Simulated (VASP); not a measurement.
# Te (Pm-3n) in VASP: notebook, part 2 of 2

VASP 6.6.1. The steps go on from the part before.

### Step 4. Relaxation of cell and atoms, BLYP

This run uses another cell than the first one, of 28.84 Å³/atom.

Input file INCAR:

```
AGGAC = 1.0 ; AGGAX = 1.0
ALDAC = 0.0 ; ALDAX = 1.0
ALGO = Normal ; EDIFF = 1E-7
EDIFFG = -0.01 ; ENCUT = 600
GGA = B5 ; IBRION = 2
ISIF = 3 ; ISMEAR = -1
LASPH = T ; LCHARG = F
LREAL = F ; LWAVE = F
NELM = 80 ; NSW = 80
PREC = Accurate ; SIGMA = 0.1
```

Input file KPOINTS:

```
k-points
0
Gamma
  4 4 4
```

Input file POSCAR:

```
Te
1.0
    6.1330711348      0.0000000000      0.0000000000
    0.0000000000      6.1330711348      0.0000000000
    0.0000000000      0.0000000000      6.1330711348
Te
8
Direct
    0.0000000000      0.0000000000      0.0000000000
    0.5000000000      0.5000000000      0.5000000000
    0.2500000000      0.0000000000      0.5000000000
    0.7500000000      0.0000000000      0.5000000000
    0.5000000000      0.2500000000      0.0000000000
    0.5000000000      0.7500000000      0.0000000000
    0.0000000000      0.5000000000      0.2500000000
    0.0000000000      0.5000000000      0.7500000000
```

Potentials or basis: VASP PAW PBE potentials, release 64 (Te).

Command:

```bash
cat potpaw_PBE.64/Te/POTCAR > POTCAR
mpirun -np 1 vasp_std > vasp.out
```

OUTCAR:

```text
EDIFF = 1E-7
   EDIFFG = -0.01
   ENCUT = 600
   GGA = B5
   IBRION = 2
   ISIF = 3
   ISMEAR = -1
   LASPH = T
   LREAL = F
   NELM = 80
   NSW = 80
   PREC = Accurate

 ion  position               nearest neighbor table
   1  0.000  0.000  0.000-   3 3.43   4 3.43   5 3.43   6 3.43   7 3.43   8 3.43   3 3.43   4 3.43
                             7 3.43   8 3.43   5 3.43   6 3.43
   2  0.500  0.500  0.500-   3 3.43   4 3.43   5 3.43   6 3.43   7 3.43   8 3.43   5 3.43   6 3.43
                             3 3.43   4 3.43   7 3.43   8 3.43
   3  0.250  0.000  0.500-   4 3.07   4 3.07   1 3.43   1 3.43   2 3.43   2 3.43
   4  0.750  0.000  0.500-   3 3.07   3 3.07   1 3.43   1 3.43   2 3.43   2 3.43
   5  0.500  0.250  0.000-   6 3.07   6 3.07   1 3.43   2 3.43   2 3.43   1 3.43
   6  0.500  0.750  0.000-   5 3.07   5 3.07   1 3.43   2 3.43   2 3.43   1 3.43
   7  0.000  0.500  0.250-   8 3.07   8 3.07   1 3.43   2 3.43   1 3.43   2 3.43
   8  0.000  0.500  0.750-   7 3.07   7 3.07   1 3.43   2 3.43   1 3.43   2 3.43
[... 192 lines left out ...]
  Total        9.7024488      9.7024488      9.7024488      0.0000000     -0.0000000     -0.0000000
  in kB       67.3841781     67.3841781     67.3841781      0.0000000     -0.0000000     -0.0000000
  external PRESSURE =      67.3841781 kB  Pullay stress =       0.0000000 kB
[... 71 lines left out ...]
--------------------------------------- Ionic step        3  -------------------------------------------

 number of electron      47.9999996 magnetization

 Free energy of the ion-electron system (eV)
  ---------------------------------------------------
  ext. energy  EPLUGINS =         0.00000000
  ---------------------------------------------------
  free energy    TOTEN  =       -15.64017737 eV

  energy without entropy =      -15.25030419  energy(sigma->0) =      -15.44524078

 E-fermi :   6.2262     XC(G=0):  -8.7558

 val. band max:        6.1831944714   @ k =   0.2500   0.2500   0.2500
 cond. band min:       6.2457162393   @ k =   0.2500   0.2500   0.0000
 fundamental gap:      0.0625217678
 Fermi energy:         6.2261938866

 k-point     1 :       0.0000    0.0000    0.0000
  band No.  band energies     occupation
      1      -6.5224      2.00000
      2      -4.8110      2.00000
      3      -4.8110      2.00000
      4      -4.7219      2.00000
      5      -3.6908      2.00000
      6      -3.4956      2.00000
[... 344 lines left out ...]
  FREE ENERGIE OF THE ION-ELECTRON SYSTEM (eV)
  ---------------------------------------------------
  free  energy   TOTEN  =       -15.6401773679 eV

  energy  without entropy=      -15.2503041949  energy(sigma->0) =      -15.44524078

 reached required accuracy - stopping structural energy minimisation
```

OSZICAR:

```text
N       E                     dE             d eps       ncg     rms          rms(c)
DAV:   1     0.266595473262E+03    0.26660E+03   -0.19545E+04   580   0.152E+03
DAV:   2     0.568175622098E+01   -0.26091E+03   -0.25558E+03   758   0.204E+02
DAV:   3    -0.141516264513E+02   -0.19833E+02   -0.19128E+02   659   0.595E+01
[... 38 lines left out ...]
DAV:   7    -0.156401771528E+02    0.26339E-05   -0.19257E-06   674   0.520E-03    0.319E-02
DAV:   8    -0.156401767921E+02    0.36070E-06   -0.13237E-07   324   0.157E-03    0.394E-03
DAV:   9    -0.156401770898E+02   -0.29769E-06   -0.38931E-08   305   0.874E-04    0.284E-03
DAV:  10    -0.156401773236E+02   -0.23372E-06   -0.11672E-08   295   0.404E-04    0.133E-03
DAV:  11    -0.156401773679E+02   -0.44392E-07   -0.20448E-08   305   0.254E-04
   3 F= -.15640177E+02 E0= -.15445241E+02  d E =-.632362E+00
```

CONTCAR:

```text
Te
   1.00000000000000
     6.4224797284990052    0.0000000000000000   -0.0000000000000000
     0.0000000000000000    6.4224797284990052    0.0000000000000000
    -0.0000000000000000   -0.0000000000000000    6.4224797284990052
  Te
     8
Direct
     0.0000000000000000    0.0000000000000000    0.0000000000000000
     0.5000000000000000    0.5000000000000000    0.5000000000000000
     0.2500000000000000    0.0000000000000000    0.5000000000000000
     0.7500000000000000    0.0000000000000000    0.5000000000000000
     0.5000000000000000    0.2500000000000000    0.0000000000000000
     0.5000000000000000    0.7500000000000000    0.0000000000000000
     0.0000000000000000    0.5000000000000000    0.2500000000000000
     0.0000000000000000    0.5000000000000000    0.7500000000000000

  0.00000000E+00  0.00000000E+00  0.00000000E+00
  0.00000000E+00  0.00000000E+00  0.00000000E+00
  0.00000000E+00  0.00000000E+00  0.00000000E+00
  0.00000000E+00  0.00000000E+00  0.00000000E+00
  0.00000000E+00  0.00000000E+00  0.00000000E+00
  0.00000000E+00  0.00000000E+00  0.00000000E+00
  0.00000000E+00  0.00000000E+00  0.00000000E+00
  0.00000000E+00  0.00000000E+00  0.00000000E+00
```

Run time: 9.4 min. Hardware: 1 thread of Oxide Virtual Turin-like, shared host; peak memory 0.34 GiB.

Results:

```yaml
Free_energy: -15.6402 eV
Relaxed_volume: 33.11 Å³/atom
Relaxed_cell: a = 6.422 Å, b = 6.422 Å, c = 6.422 Å, α = 90.00°, β = 90.00°, γ = 90.00°
Space_group_after_relaxing_to_0.1_Å: Pm-3n (No. 223)
Energy_gained_by_relaxing: 79.0 meV/atom
Ionic_steps: 3
Pressure_after_relaxing: 0.0 GPa
```

The path:
```tsv
step	energy change (eV)	largest force (eV/Å)	pressure (GPa)	volume (Å³)
1	0.0000	0.0000	6.74	230.69
2	-0.6059	0.0000	-0.98	273.60
3	-0.6324	0.0000	0.04	264.92
```

Final structure:
```
Te
1.0
     6.42248    0.00000    0.00000
     0.00000    6.42248    0.00000
     0.00000    0.00000    6.42248
Te
8
Direct
  0.00000 0.00000 0.00000
  0.50000 0.50000 0.50000
  0.25000 0.00000 0.50000
  0.75000 0.00000 0.50000
  0.50000 0.25000 0.00000
  0.50000 0.75000 0.00000
  0.00000 0.50000 0.25000
  0.00000 0.50000 0.75000
```

Levels at points of the mesh, in eV from the Fermi level:
```tsv
k point	band 22	band 23	band 24	band 25	band 26	band 27
(0.00, 0.00, 0.00)	-0.16	-0.16	0.15	0.15	0.15	1.13
(0.50, 0.00, 0.00)	-0.95	-0.43	-0.43	0.10	0.10	1.09
(0.50, 0.50, 0.00)	-0.47	-0.21	-0.21	0.20	0.20	0.32
(0.50, 0.50, 0.50)	-0.69	-0.57	-0.57	-0.57	-0.57	-0.21
```

Caveat: the highest band isn't always empty, so the run may have too few bands; the PAW data sets were made with another functional, which shifts forces and pressure a little; spin-orbit coupling is left out, which moves the levels of the heavy elements.

### Step 5. Summary

```csv
task,cell,k mesh,cutoff (eV),gap on the mesh (eV),pressure (GPa)
single point,"a = 6.418 Å, 8 atoms",4 × 4 × 4,520,none,0.1
single point,"a = 6.418 Å, 8 atoms",5 × 5 × 5,520,none,0.0
relaxation of cell and atoms,"relaxed from a = 6.133 Å, 8 atoms",4 × 4 × 4,600,-,0.0
```

Alike in all rows: level BLYP; potentials or basis VASP PAW PBE potentials, release 64 (Te); no spin polarisation; smearing fermi-dirac 0.1 eV.

Caveats: the PAW data sets were made with another functional, which shifts forces and pressure a little; spin-orbit coupling is left out, which moves the levels of the heavy elements; the highest band isn't always empty, so the run may have too few bands (at least some runs).

Total energies depend on the potentials used, so only differences within one code and one set of settings carry meaning.

The gap in the log of VASP goes by the Fermi energy; the results here count the filled bands.

A closer look at the VASP input:

There is a warning in the output of one of the VASP runs behind these results (Te, BLYP, 4×4×4 mesh):

```
Your highest band is occupied at some k-points! Unless you are
performing a calculation for an insulator or semiconductor, without
unoccupied bands, you have included TOO FEW BANDS!! Please increase
the parameter NBANDS in file INCAR to ensure that the highest band
is unoccupied at all k-points. It is always recommended to include
a few unoccupied bands to accelerate the convergence of
molecular-dynamics runs (even for insulators or semiconductors),
since the presence of unoccupied bands improves wavefunction
prediction and helps to suppress 'band-crossings'.
```

With 29 bands the highest one wasn't always empty. A run without an empty band can't tell whether further states should be occupied, and if they should, its results are off.

The run was repeated with this line in the INCAR, all else as before:

```
NBANDS = 41
```

The warning no longer appears.

|  | first run | second run |
| --- | --- | --- |
| energy per atom, σ → 0 (eV) | -1.9307 | -1.9331 |
| relaxed volume per atom (Å³) | 33.11 | 33.08 |
| relaxed length of the first cell vector (Å) | 6.422 | 6.420 |

With the change the energy per atom falls by 0.0024 eV. As far as this setting goes, the second run's values are the better ones. But the second run ends far from its input cell, whose plane waves it kept, so it should be relaxed again from there. The other settings and the input cell are as before, and weren't tested.

Both runs used VASP 6.6.1, the later one in a build with local bug fixes that don't change this comparison. The second took 6.3 min on one core of an Intel Xeon 6975P-C, on a shared host.
